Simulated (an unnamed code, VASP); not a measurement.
# SnO2 in two plane-wave programs, part 3 of 3

Aim: how closely do two programs agree when they are given the same cell, functional and k mesh? The cell is taken from a series of runs on this material, whose earlier steps may have relaxed, scaled, displaced or heated it; both programs get it as it stands.

VASP 6.6.1 and the unnamed code.

So far: The starting structure; the unnamed code: zone-centre phonons, PBE, pair 1; VASP: zone-centre phonons, PBE, pair 1; Side by side; the unnamed code: zone-centre phonons, PBE, pair 2.

## Step 6: VASP: zone-centre phonons, PBE, pair 2

Level of this step: PBE; plane waves and PAW (Sn_d, O) (VASP).

The same cell, functional and mesh now go to VASP, with its own data sets.

INCAR

```
SYSTEM = SnO2
PREC = Accurate
ENCUT = 600
EDIFF = 1E-08
NELM = 120
ISMEAR = 0
SIGMA = 0.01
LREAL = .FALSE.
ALGO = Normal
GGA = PE
NBANDS = 19
LORBIT = 11
LWAVE = .FALSE.
LCHARG = .FALSE.
ISIF = 2
LDIPOL = .TRUE.
IDIPOL = 3
DIPOL = 0.5 0.5 0.353
LVHAR = .TRUE.
IBRION = 8
LASPH = .TRUE.
GGA_COMPAT = .FALSE.
EFERMI = MIDGAP
NELMDL = -8
KPAR = 2
```

POSCAR

```
SnO2
1.0
    3.2918225515      0.0000000000      0.0000000000
   -1.6459112758      2.7949038768      0.0000000000
    0.0000000000      0.0000000000     28.3080000000
Sn O
1 2
Direct
    0.0000000000      0.0000000000      0.3532570298
    0.3332926574      0.6665853149      0.3884838306
    0.6667073426      0.3334146851      0.3180302290
```

KPOINTS

```
Automatic mesh
0
Gamma
9 9 1
0 0 0
```

Potentials, in the order of the species: Sn_d and O (PBE family, release 64).

Started as:

```
$ mpirun -np 2 vasp_std
```

Numbers of over 12 decimals in the logs are rounded to 6 here.

Log:

```text
[... set-up lines as in an earlier step ...]
 entering main loop
       N       E                     dE             d eps       ncg     rms          rms(c)
DAV:   1     0.244373539092E+03    0.24437E+03   -0.12192E+04  1102   0.122E+03
DAV:   2     0.154627595884E+02   -0.22891E+03   -0.21967E+03  1327   0.275E+02
DAV:   3    -0.202232710836E+02   -0.35686E+02   -0.35584E+02  1231   0.131E+02
DAV:   4    -0.211916136079E+02   -0.96834E+00   -0.96781E+00  1317   0.257E+01
[...]
DAV:  25    -0.181768272563E+02   -0.19000E-06   -0.17289E-09   976   0.168E-04    0.323E-05
DAV:  26    -0.181768272665E+02   -0.10134E-07    0.54597E-11  1151   0.680E-05    0.494E-06
DAV:  27    -0.181768272735E+02   -0.70540E-08    0.87415E-11   850   0.372E-05
   1 F= -.18176827E+02 E0= -.18176827E+02  d E =0.000000E+00
 Linear response reoptimize wavefunctions to high precision
DAV:   1    -0.181768272804E+02   -0.68785E-08    0.11583E-10   965   0.256E-05
DAV:   2    -0.181768272804E+02    0.23647E-10    0.12410E-10  1036   0.823E-06
 Linear response DOF=           6
 Linear response progress:
[...]
RMM:  13    -0.359111580591E+00    0.43077E-07    0.59508E-08  1979   0.524E-05    0.232E-06
RMM:  14    -0.359111598529E+00   -0.17939E-07    0.46616E-09  1986   0.430E-05    0.174E-06
RMM:  15    -0.359111592284E+00    0.62451E-08   -0.15988E-08  1937   0.426E-05    0.903E-07
 first order change of Fermi-energy   0.14258E+00
 force on displaced ion       2 direction 2 :   0.000  -9.051  -0.368
 Linear response progress:
  Degree of freedom:   6/  6
       N       E                     dE             d eps       ncg     rms          rms(c)
RMM:   1    -0.407502546207E+00   -0.40750E+00    0.21139E-01  2156   0.423E+00
RMM:   2    -0.386716937218E+00    0.20786E-01   -0.19942E-02  1856   0.106E+00    0.255E-01
RMM:   3    -0.387251459602E+00   -0.53452E-03   -0.64901E-03  1776   0.452E-01    0.146E-01
RMM:   4    -0.387228091455E+00    0.23368E-04   -0.77753E-04  1796   0.188E-01    0.532E-02
[...]
RMM:  22    -0.388036015785E+00   -0.45915E-07   -0.31437E-07  1975   0.518E-05    0.307E-07
RMM:  23    -0.388036032490E+00   -0.16705E-07   -0.40842E-07  1898   0.494E-05    0.112E-07
RMM:  24    -0.388036038551E+00   -0.60615E-08   -0.40581E-07  1816   0.486E-05    0.782E-08
 first order change of Fermi-energy  -0.16289E+01
 force on displaced ion       2 direction 3 :   0.000  -0.389 -13.661
 Linear response finished
```

From OUTCAR (step 6):

```text
  Total       -1.2032319     -0.2362750      0.0159982      0.0000000      0.0083707     -0.0000000
  in kB       -7.4019719     -1.4535027      0.0984169      0.0000000      0.0514943     -0.0000000
  external PRESSURE =      -2.9190192 kB  Pullay stress =       0.0000000 kB

 POSITION                                       TOTAL-FORCE (eV/Angst)
 -----------------------------------------------------------------------------------
      0.00000      0.00000     10.00000         0.000000     -0.000000      0.000000
     -0.00000      1.86304     10.99720        -0.000000      0.004301      0.050457
      1.64591      0.93186      9.00280         0.000000     -0.004301     -0.050457
 -----------------------------------------------------------------------------------
    total drift:                                0.000000     -0.000003      0.000020

[... 2 further parts left out ...]
```

## Step 7: Side by side

Compared:

```
                              quantity  unnamed  VASP  difference
frequency 1 of the sorted lists (cm⁻¹)     0.0  -41.9       +41.9
```

That frequency is where the two lists differ most. Here are all the zone-centre modes by rising frequency (cm⁻¹; imaginary ones negative). Three are rigid translations and should lie at zero:

```
program                                                       modes
 unnamed    0.0, 0.0, 0.0, 357.5, 380.8, 422.0, 432.1, 465.8, 512.1
   VASP  -41.9, -0.1, 0.0, 362.7, 386.0, 424.6, 434.7, 466.6, 541.3
```

Not compared: the zone-centre modes one by one (VASP has an acoustic mode far from zero). Where the cell holds vacuum, a pressure given here is an average over it and none of the material.

## Step 8: unnamed code: zone-centre phonons, PBE, pair 3

Second derivatives magnify differences that forces hide, and they need a tight electronic threshold.

The cell is taken from a series of runs on this material, whose earlier steps may have relaxed, scaled, displaced or heated it; both programs get it as it stands.

input.yaml

```yaml
crystal:
  lattice:
    - [3.2272770113, 0.0, 0.0]
    - [-1.6136385057, 2.8508019544, 0.0]
    - [0.0, 0.0, 28.308]
  atoms:
    - { symbol: Sn, position: [0.0, 0.0, 0.3532570298] }
    - { symbol: O, position: [0.3334891146, 0.6669782293, 0.3884838849] }
    - { symbol: O, position: [0.6665108854, 0.3330217707, 0.3180301747] }
  periodic: [true, true, false]
kpoints:
  mp_grid: { grid: [9, 9, 1] }
hamiltonian:
  xc: pbe
  pseudopotentials: { kind: paw, paw: { folder: soft_1 } }
scf:
  occupations: { method: fixed }
output:
  eigenvalues: true
phonons:
  method: dfpt
```

Started as:

```
$ dft run input.yaml --threads 4 --pin off --max-ram 16384MiB --backend cpu --events-out ev --progress --plain --runs-dir out
```

Log:

```text
[...]
Crystal: 3 atoms, lattice volume = 260.443 Å³
Basis set: ecut = 420 eV, 5183 PW (Γ), exchange–correlation on 48×48×384 points (8 copies of the dense FFT grid, shifted against one another)
Bands: 17, of which v1, the nominal top of the filled ones, is band 13 counted from 1 (12 counted from 0)
Symmetry: 4 space group operations
[...]
k-point 2: bands = [... 9 lower, -10.2304, -9.4390, -8.6796, -8.3904, -4.1126, -1.4118, 0.2960, 0.7436]
  k-point 24: bands = [... 9 lower, -11.0925, -9.7950, -8.7359, -8.2417, -2.7808, 0.0793, 0.6484, 2.4906]
[...]
ASR residual: 9.037e-5 → 0.000e0 eV/Å²; symmetrization residual: 8.002e-6 eV/Å²
[...]
ASR residual per site (eV/Å²): 7.06e-5 8.99e-5 9.04e-5
  Γ frequencies (cm⁻¹): 0.00 0.00 0.00 356.75 381.73 421.96 432.18 465.68 511.95
[...]
[key lines of the parts left out:]
SCF converged after 10 iterations
Free energy (F): -7158.600307 eV
Fermi energy:    -8.222367 eV
```

Run time: 27 s. Hardware: 4 threads of Arm Neoverse V2, shared host; peak memory 0.81 GiB.

## Step 9: VASP: zone-centre phonons, PBE, pair 3

The same cell, functional and mesh now go to VASP, with its own data sets.

INCAR is that of step 6.

POSCAR

```
SnO2
1.0
    3.2272770113      0.0000000000      0.0000000000
   -1.6136385057      2.8508019544      0.0000000000
    0.0000000000      0.0000000000     28.3080000000
Sn O
1 2
Direct
    0.0000000000      0.0000000000      0.3532570298
    0.3334891146      0.6669782293      0.3884838849
    0.6665108854      0.3330217707      0.3180301747
```

KPOINTS is that of step 6.

Started as:

```
$ mpirun -np 2 vasp_std
```

Log:

```text
[... set-up lines as in an earlier step ...]
 entering main loop
       N       E                     dE             d eps       ncg     rms          rms(c)
DAV:   1     0.249224411172E+03    0.24922E+03   -0.12232E+04  1078   0.123E+03
DAV:   2     0.172602339824E+02   -0.23196E+03   -0.22318E+03  1308   0.276E+02
DAV:   3    -0.202173676029E+02   -0.37478E+02   -0.37373E+02  1226   0.134E+02
DAV:   4    -0.211926984934E+02   -0.97533E+00   -0.97482E+00  1354   0.257E+01
[...]
DAV:  25    -0.181767592235E+02   -0.19288E-06   -0.17613E-09   975   0.178E-04    0.289E-05
DAV:  26    -0.181767592341E+02   -0.10644E-07    0.42908E-11  1153   0.867E-05    0.403E-06
DAV:  27    -0.181767592411E+02   -0.69172E-08    0.10769E-10   816   0.531E-05
   1 F= -.18176759E+02 E0= -.18176759E+02  d E =0.000000E+00
 Linear response reoptimize wavefunctions to high precision
DAV:   1    -0.181767592472E+02   -0.61714E-08    0.11161E-10   936   0.412E-05
DAV:   2    -0.181767592473E+02   -0.41837E-10    0.12616E-10  1010   0.131E-05
 Linear response DOF=           6
 Linear response progress:
[...]
RMM:  13    -0.359444218712E+00    0.23588E-07    0.14798E-08  1987   0.525E-05    0.223E-06
RMM:  14    -0.359444238712E+00   -0.20000E-07   -0.33369E-08  1986   0.427E-05    0.138E-06
RMM:  15    -0.359444235600E+00    0.31118E-08   -0.41602E-08  1903   0.426E-05    0.748E-07
 first order change of Fermi-energy  -0.61294E-01
 force on displaced ion       2 direction 2 :   0.000  -8.372   0.372
 Linear response progress:
  Degree of freedom:   6/  6
       N       E                     dE             d eps       ncg     rms          rms(c)
RMM:   1    -0.407268199812E+00   -0.40727E+00    0.21375E-01  2160   0.423E+00
RMM:   2    -0.386717205670E+00    0.20551E-01   -0.19940E-02  1857   0.106E+00    0.255E-01
RMM:   3    -0.387251823711E+00   -0.53462E-03   -0.64745E-03  1773   0.452E-01    0.146E-01
RMM:   4    -0.387228019884E+00    0.23804E-04   -0.77606E-04  1795   0.188E-01    0.532E-02
[...]
RMM:  17    -0.388035932203E+00    0.48921E-06    0.20166E-07  2017   0.961E-05    0.632E-06
RMM:  18    -0.388035756266E+00    0.17594E-06   -0.30697E-09  1922   0.799E-05    0.298E-06
RMM:  19    -0.388035754609E+00    0.16573E-08   -0.25733E-08  2018   0.580E-05    0.204E-06
 first order change of Fermi-energy  -0.16272E+01
 force on displaced ion       2 direction 3 :  -0.000   0.384 -13.664
 Linear response finished
```

Parts of OUTCAR (step 9):

```text
  Total       -0.2276328     -1.2099804      0.0159502      0.0000000     -0.0085211      0.0000000
  in kB       -1.4003380     -7.4434868      0.0981216      0.0000000     -0.0524194      0.0000000
  external PRESSURE =      -2.9152344 kB  Pullay stress =       0.0000000 kB

 POSITION                                       TOTAL-FORCE (eV/Angst)
 -----------------------------------------------------------------------------------
      0.00000      0.00000     10.00000         0.000000      0.000000      0.000000
     -0.00000      1.90142     10.99720         0.000000     -0.004219      0.050447
      1.61364      0.94938      9.00280        -0.000000      0.004219     -0.050447
 -----------------------------------------------------------------------------------
    total drift:                               -0.000000      0.000003      0.000022

[... 1 part as in an earlier step ...]

[... 1 further part left out ...]
```

## Step 10: Differences

The two programs side by side:

```
                              quantity  unnamed  VASP  difference
frequency 1 of the sorted lists (cm⁻¹)     0.0  -41.9       +41.9
```

That frequency is where the two lists differ most. Here are all the zone-centre modes by rising frequency (cm⁻¹; imaginary ones negative). Three are rigid translations and should lie at zero:

```
program                                                        modes
 unnamed     0.0, 0.0, 0.0, 356.8, 381.7, 422.0, 432.2, 465.7, 511.9
   VASP  -41.9, -0.3, -0.2, 362.2, 386.7, 424.6, 435.4, 466.5, 541.3
```

Not compared: the zone-centre modes one by one (VASP has an acoustic mode far from zero). Where the cell holds vacuum, a pressure given here is an average over it and none of the material.

## Step 11: Summary of results

| Property | Result |
| --- | --- |
| difference in frequency 1 of the sorted lists (zone-centre phonons, PBE, pair 1) | 42 cm⁻¹ |
| difference in frequency 1 of the sorted lists (zone-centre phonons, PBE, pair 2) | 42 cm⁻¹ |
| difference in frequency 1 of the sorted lists (zone-centre phonons, PBE, pair 3) | 42 cm⁻¹ |

In words: The difference in frequency 1 of the sorted lists is 42 cm⁻¹ (zone-centre phonons, PBE, pair 1). What causes the difference of the zone-centre phonons, PBE, pair 1 pair stays open here. What causes the difference of the zone-centre phonons, PBE, pair 2 pair stays open here. What causes the difference of the zone-centre phonons, PBE, pair 3 pair stays open here. 1 further pair of this series is not shown here. How closely two codes agree says nothing of how well the functional describes the real material.

## Going back: the dipole correction in a response run

Step 3, named below, is in an earlier part.

The input of VASP's phonon run in step 3 combines linear response (IBRION = 8) with the dipole correction (LDIPOL). VASP doesn't warn of that, but in this version the combination can spoil the modes that move atoms along the normal. The modes show it: a free slab can be moved in any direction at no cost, so three of them must be zero, yet only two lie within 10 cm⁻¹ of zero.

The rerun leaves the dipole correction out. Changes to INCAR:

```diff
-LDIPOL = .TRUE.
-IDIPOL = 3
-DIPOL = 0.5 0.5 0.353
-LVHAR = .TRUE.
-KPAR = 2
+KPAR = 4
```

KPAR shares the k points among the ranks. The runs of the test:

| run | LDIPOL |
| --- | --- |
| first run | on |
| rerun | off |
| finite displacements | on |

The modes in cm⁻¹, with imaginary ones negative and each column sorted, so that a row need not be the same vibration throughout:

| no. | first run | rerun | finite displacements |
| --- | --- | --- | --- |
| 1 | -42.0 | 0.0 | -0.1 |
| 2 | 0.0 | 0.0 | -0.1 |
| 3 | 0.0 | 0.0 | 0.0 |
| 4 | 374.9 | 374.9 | 375.1 |
| 5 | 374.9 | 374.9 | 375.1 |
| 6 | 430.1 | 430.2 | 430.2 |
| 7 | 430.1 | 430.2 | 430.2 |
| 8 | 465.7 | 464.0 | 464.6 |
| 9 | 540.6 | 508.2 | 512.7 |

Finite displacements (IBRION = 6) are an independent check, and do work with the dipole correction. Row by row, the rerun and that check differ by at most 4.6 cm⁻¹. Differences are taken before rounding. The first run was on 2 MPI ranks of AMD EPYC 9R45 (Zen 5), shared host. The new runs used another build of VASP 6.6.1, on 4 MPI ranks of AMD EPYC (Zen 4) in a virtual machine, shared host.

Other runs of this study shared this setting, and were rerun too (modes are numbered from the lowest):

| run | quantity | first | rerun |
| --- | --- | --- | --- |
| PBE phonon run, first cell vector 3.292 Å (step 6) | mode 1 (cm⁻¹) | -41.9 | -0.1 |
|  | mode 9 (cm⁻¹) | 541.3 | 509.3 |
| PBE phonon run, first cell vector 3.227 Å (step 9) | mode 1 (cm⁻¹) | -41.9 | -0.3 |
|  | mode 9 (cm⁻¹) | 541.3 | 509.1 |

Row by row, the first run and the rerun differ most at no. 1 (-42.0 against 0.0 cm⁻¹) and no. 9 (540.6 against 508.2 cm⁻¹). The new values replace the first ones. The other numbers above are still those of the first settings.

[Lines on the potential files, build, host, timing and source positions are cut from VASP's logs without a mark.]

[Logs are printed without paths, hosts, clocks, repeated set-up lines and the standing remarks that a program may print on its own settings, such as how far it seeks lower states.]

[Hosts, paths, dates, database ids (printed as entryN), source tags and the programs' standing remarks are cut or masked in the printed files.]

[VASP runs that did not converge can be left out without a line of their own.]
